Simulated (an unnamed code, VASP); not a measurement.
# AlAs: VASP beside the unnamed code, part 2 of 2

Wanted: the spread between two codes on one cell, functional and k mesh.

VASP 6.6.1 and the unnamed code.

So far: Starting point; VASP: G0W0 gap, PBE.

### Step 3. The unnamed code: G0W0 gap, PBE

Level of this step: the unnamed code beside VASP: G0W0 on Kohn-Sham DFT, plane waves, PBE, G0W0 (unnamed code).

The unnamed code runs on its default PAW (the set named soft_2) files.

The same cell, functional and mesh now go to the unnamed code, which takes its cutoff from its data sets.

input.yaml reads:

```yaml
crystal:
  lattice:
    - [0.0, 2.8304, 2.8304]
    - [2.8304, 0.0, 2.8304]
    - [2.8304, 2.8304, 0.0]
  atoms:
    - { symbol: Al, position: [0.0, 0.0, 0.0] }
    - { symbol: As, position: [0.25, 0.25, 0.25] }
hamiltonian:
  xc: pbe
  pseudopotentials: { kind: paw }
kpoints:
  mp_grid: { grid: [4, 4, 4] }
scf:
  occupations: { method: fixed }
gw:
  n_empty_bands: 100
  ecut_chi: 100.0
  qp_bands: [v2, c2]
  qp_kpoints: band_edges
  screening: { model: contour_deformation }
```

Command:

```sh
$ dft run input.yaml --threads 4 --pin off --max-ram 9216MiB --backend cpu --events-out ev --progress --plain --runs-dir out
```

Numbers of over 12 decimals in the logs are rounded to 6 here.

Output:

```text
Engine: dft, x86_64-unknown-linux-gnu
Pseudopotentials: kind: paw
Pseudopotential: Al, paw, valence charge 3, recommended cutoff 420 eV (normal), Al.paw
Pseudopotential: As, paw, valence charge 15, recommended cutoff 420 eV (normal), As.paw
Functional definition: PBE
  parameter kappa = 0.804
  parameter beta = 0.066725
  exchange = pbe_x(kappa = kappa, mu = beta*pi^2/3)
  correlation = pbe_c(beta = beta)
Crystal: 2 atoms, lattice volume = 45.350 Å³
Basis set: ecut = 420 eV, 893 PW (Γ)
Bands: 13, of which v1, the nominal top of the filled ones, is band 9 counted from 1 (8 counted from 0)
Symmetry: 24 space group operations
Space group: F-43m (ITA 216), of the structure as read, at distance tolerance 3.6e-5 Å
k-points: 8 of 64 (time reversal used)
Non-local potential: Al, projectors of the file, l = 0: 2, l = 1: 2, l = 2: 1
Non-local potential: As, projectors of the file, l = 0: 2, l = 1: 2, l = 2: 3, l = 3: 1
PAW form: soft (Blöchl's): semilocal exchange-correlation on the pseudo side does not see the compensation charge
PAW one-centre angular grid: Al, 110 points (default); XC on 64 Gauss nodes
PAW one-centre angular grid: As, 590 points (default); XC on 64 Gauss nodes
Initial density: superposition of atomic densities (neutral atoms: chi_scale 0, normalization atom), corrected by the library's trained network
Initial wavefunctions: pseudopotential atomic-orbital guess
Functional: x = pbe(κ = 0.804, μ = 0.219515), c = pbe(β = 0.066725)
SCF iter   1: F=—  HF=-5394.486821 eV  |F-HF|=—  |Δ(HF+E_count)|=         —  Δρ=5.43e-4  dr2=5.39e-5  ethr=1.77e-3  ⟨swp⟩=4.6  Hψ=532  notcnv=0  defer=13
preconditioner: auto → none  [insulator: Δε(μ)=1.420 eV  Ē_g=9.833 eV  n_scr=14 (ndim 8)  ℏωp=15.6 eV  f_vac=0.006  ε∞_Penn≈3.5]
SCF iter   2: F=—  HF=-5394.486638 eV  |F-HF|=—  |Δ(HF+E_count)|=   1.83e-4  Δρ=3.65e-4  dr2=3.06e-5  ethr=3.00e-7  ⟨swp⟩=2.0  Hψ=260  notcnv=0  defer=12
SCF iter   3: F=—  HF=-5394.486658 eV  |F-HF|=—  |Δ(HF+E_count)|=   2.04e-5  Δρ=1.62e-4  dr2=6.00e-6  ethr=1.70e-7  ⟨swp⟩=2.0  Hψ=176  notcnv=0  defer=12
SCF iter   4: F=—  HF=-5394.486671 eV  |F-HF|=—  |Δ(HF+E_count)|=   1.25e-5  Δρ=3.98e-5  dr2=4.11e-7  ethr=3.33e-8  ⟨swp⟩=2.9  Hψ=175  notcnv=0  defer=16
SCF iter   5: F=—  HF=-5394.486670 eV  |F-HF|=—  |Δ(HF+E_count)|=   4.30e-7  Δρ=2.45e-5  dr2=1.86e-7  ethr=2.29e-9  ⟨swp⟩=2.0  Hψ=176  notcnv=0  defer=16
SCF iter   6: F=-5394.486670 eV  HF=-5394.486670 eV  |F-HF|=5.38e-8  |Δ(HF+E_count)|=   2.46e-7  Δρ=9.49e-6  dr2=2.31e-8  ethr=5.56e-10  ⟨swp⟩=6.2  Hψ=508  notcnv=0
SCF 1 converged in 6 iterations: F = -5394.486670 eV  dr2 = 2.31e-8
  greatest PAW one-centre occupation: 0.999 electrons in one spin orbital (limit 2), on the As atom at site 1 (counted from 0), in its partial waves of l = 2
NSCF: frozen V_eff on 8 k-points
G₀W₀ screening: q 1/8
G₀W₀ screening: q 2/8 (q-point 5)
G₀W₀ screening: q 3/8 (q-point 6)
G₀W₀ screening: q 4/8 (q-point 2)
G₀W₀ screening: q 5/8 (q-point 4)
G₀W₀ screening: q 6/8 (q-point 8)
G₀W₀ screening: q 7/8 (q-point 3)
G₀W₀ screening: q 8/8 (q-point 7)
G₀W₀ self-energy: k 1/6
G₀W₀ self-energy: k 2/6
G₀W₀ self-energy: k 3/6
G₀W₀ self-energy: k 4/6
G₀W₀ self-energy: k 5/6
G₀W₀ self-energy: k 6/6
NSCF: frozen V_eff on 1 k-points
SCF converged after 6 iterations
Free energy (F): -5394.486670 eV
Harris-Foulkes:  -5394.486670 eV  (|F-HF|=5.38e-8)
Internal energy: -5394.486670 eV  (E = F + TS)
E sigma→0 (E₀):  -5394.486670 eV
Fermi energy:    6.406435 eV
--- Per-component energies (eV) ---
  E_band       = -265.064316
  E_kinetic    = 127.241765
  E_local      = -2114.958113  (includes V_loc(G=0)·N_el)
  E_nonlocal   = -659.971537
  E_hartree    = 1131.891708
  E_xc         = -119.172700
  E_vxc        = -108.549134  (∫ρ·V_xc dr)
  E_paw        = -2303.181740  (= ΣΔE_a)
  E_vpaw       = 227.397435  (= ΣTr[D̂ρ^β])
  E_aug_tail   = 0.000006  (compensation charges beyond the density's cutoff)
  E_ewald      = -1456.336059
  E_smearing   = -0.000000  (= −TS)
  E_closure    = 0.000000  (closes the sum)
  Σ components = -5394.486670   (vs F -5394.486670, Δ=0.00e0)
--- Band table (eV; the first three rows and the last of 8) ---
  k-point 0: bands = [... 5 lower, -5.4574, 6.4064, 6.4064, 6.4064, 8.4540, 10.6823, 10.6823, 10.6823]
  k-point 1: bands = [... 5 lower, -4.8791, 3.0177, 5.9270, 5.9270, 9.0129, 11.3053, 11.3053, 12.8565]
  k-point 2: bands = [... 5 lower, -4.0342, 0.8304, 5.5809, 5.5809, 8.5382, 11.0719, 11.0719, 14.1492]
  k-point 7: bands = [... 5 lower, -3.4503, 1.3109, 3.2269, 3.5791, 10.7218, 12.0425, 12.0974, 12.4555]
--- G₀W₀: contour deformation, 7 samples at zero and on the imaginary axis and 2 off it, 64 q-points, 100 empty bands' worth ---
  eigenvalues of the whole cell's RPA ε∞ on this k-mesh (on a slab, of 1 + 4πα/V) = 14.3413, 14.3413, 14.3413; static W/v taken at q = 0 is 0.069728
  bands read: the sum over 109 bands ends inside a degenerate multiplet in 1 slot, whose members it reads at an even weight; the widest, k=1: bands 109 to 110 (counted from 1) at 1/2 each
  gw.qp_kpoints: band_edges: 6 of 8 stored k-points solved, in 1 pass; an edge of the gap read off the rows below is read off those points alone
    valence top: of the k-points left out ik 5 came nearest to being solved in a further pass, in band 9 (counted from 1, as in the quasiparticle table): it holds the edge there only if its correction is more favourable than any solved in that band by at least 0.899 eV; those differ by 0.110 eV
    conduction bottom: of the k-points left out ik 5 came nearest to being solved in a further pass, in band 10 (counted from 1, as in the quasiparticle table): it holds the edge there only if its correction is more favourable than any solved in that band by at least 1.966 eV; those differ by 0.434 eV
    ik  band        ε_KS         Σx   Σc(E_QP)       V_xc       Z   E_QP_lin       E_QP  E_QP is
     0     8      6.4064   -15.9850     1.4838   -13.9431  0.7700     5.8445     5.8483  root
     0     9      6.4064   -15.9850     1.4838   -13.9431  0.7700     5.8445     5.8483  root
     0    10      8.4540    -9.3146    -4.0613   -13.8102  0.7804     8.8906     8.8883  root
     0    11     10.6823    -6.5889    -4.3739   -11.1960  0.7637    10.9164    10.9155  root
     1     8      5.9270   -15.8120     1.5956   -13.6380  0.7662     5.3443     5.3486  root
     1     9      5.9270   -15.8120     1.5956   -13.6380  0.7662     5.3443     5.3486  root
     1    10      9.0129    -7.8274    -4.0566   -12.1755  0.7778     9.3055     9.3044  root
     1    11     11.3053    -6.3411    -4.5462   -11.1058  0.7554    11.5247    11.5239  root
     2     8      5.5809   -15.8595     1.7408   -13.5175  0.7628     4.9746     4.9796  root
     2     9      5.5809   -15.8595     1.7408   -13.5175  0.7628     4.9746     4.9796  root
     2    10      8.5382    -7.7972    -3.9221   -11.9796  0.7810     8.7992     8.7984  root
     2    11     11.0719    -5.7344    -4.4462   -10.3542  0.7631    11.2462    11.2455  root
     3     8      5.0621   -15.4288     1.8437   -12.9609  0.7584     4.4318     4.4379  root
     3     9      5.0621   -15.4288     1.8437   -12.9609  0.7584     4.4318     4.4379  root
     3    10      8.9776    -6.0990    -3.9594   -10.1636  0.7799     9.0830     9.0828  root
     3    11     10.1696    -6.6835    -4.2115   -11.0837  0.7735    10.3589    10.3583  root
     4     8      3.6750   -14.8989     2.2114   -12.0401  0.7396     3.0186     3.0275  root
     4     9      4.7898   -15.5091     1.9685   -12.9003  0.7550     4.1428     4.1496  root
     4    10      8.9542    -5.9650    -3.9504   -10.0052  0.7822     9.0441     9.0439  root
     4    11     11.5678    -6.8053    -4.4925   -11.4775  0.7568    11.7479    11.7475  root
     6     8      4.2310   -15.4802     2.2003   -12.6118  0.7472     3.5541     3.5629  root
     6     9      4.2310   -15.4802     2.2003   -12.6118  0.7472     3.5541     3.5629  root
     6    10      7.8273    -5.3693    -3.7310    -9.1007  0.7883     7.8277     7.8277  root
     6    11      8.6901    -6.3931    -3.8012   -10.2960  0.7851     8.7920     8.7919  root
```

Run time: 1.9 s. Hardware: 4 threads of AMD EPYC 9B45 (Zen 5), shared host; peak memory 0.47 GiB.

The column dr2 measures how far the density is from self-consistency, as an energy; F and HF (Harris–Foulkes) agree once it is small.

### Step 4. Comparison

Known differences besides the potentials themselves: the two programs' PAW sets differ in cores and partial waves; the data sets hold 18 valence electrons in the unnamed code (default PAW (the set named soft_2) files) and 8 in VASP; the cutoff is 420 eV in the unnamed code and 300 eV in VASP; VASP leaves aspherical gradient terms in its spheres out (LASPH is not set), the unnamed code keeps them; the unnamed code integrates over frequency by contour deformation, VASP on a grid of NOMEGA points. Total energies have different zeros and are not compared.

Compared:

```csv
quantity,unnamed code,VASP,difference
G0W0 gap on the mesh (eV),1.98,1.92,+0.06
PBE gap under it (eV),1.42,1.41,+0.01
```

### Step 5. Summary of results

* difference in G0W0 gap on the mesh (G0W0 gap, PBE): 0.065 eV

**Reading.** The difference in G0W0 gap on the mesh is 0.065 eV (G0W0 gap, PBE), within the 0.15 eV picked in this series as the mark of a large difference. Such differences can come from data sets, numerical settings and the points named under the comparisons, not from the functional's error against experiment.

[Lines on the potential files, build, host, timing and source positions are cut from VASP's logs without a mark.]

[Logs are printed without paths, hosts, clocks, repeated set-up lines and the standing remarks that a program may print on its own settings, such as how far it seeks lower states.]

[Hosts, paths, dates, database ids (printed as entryN), source tags and the programs' standing remarks are cut or masked in the printed files.]
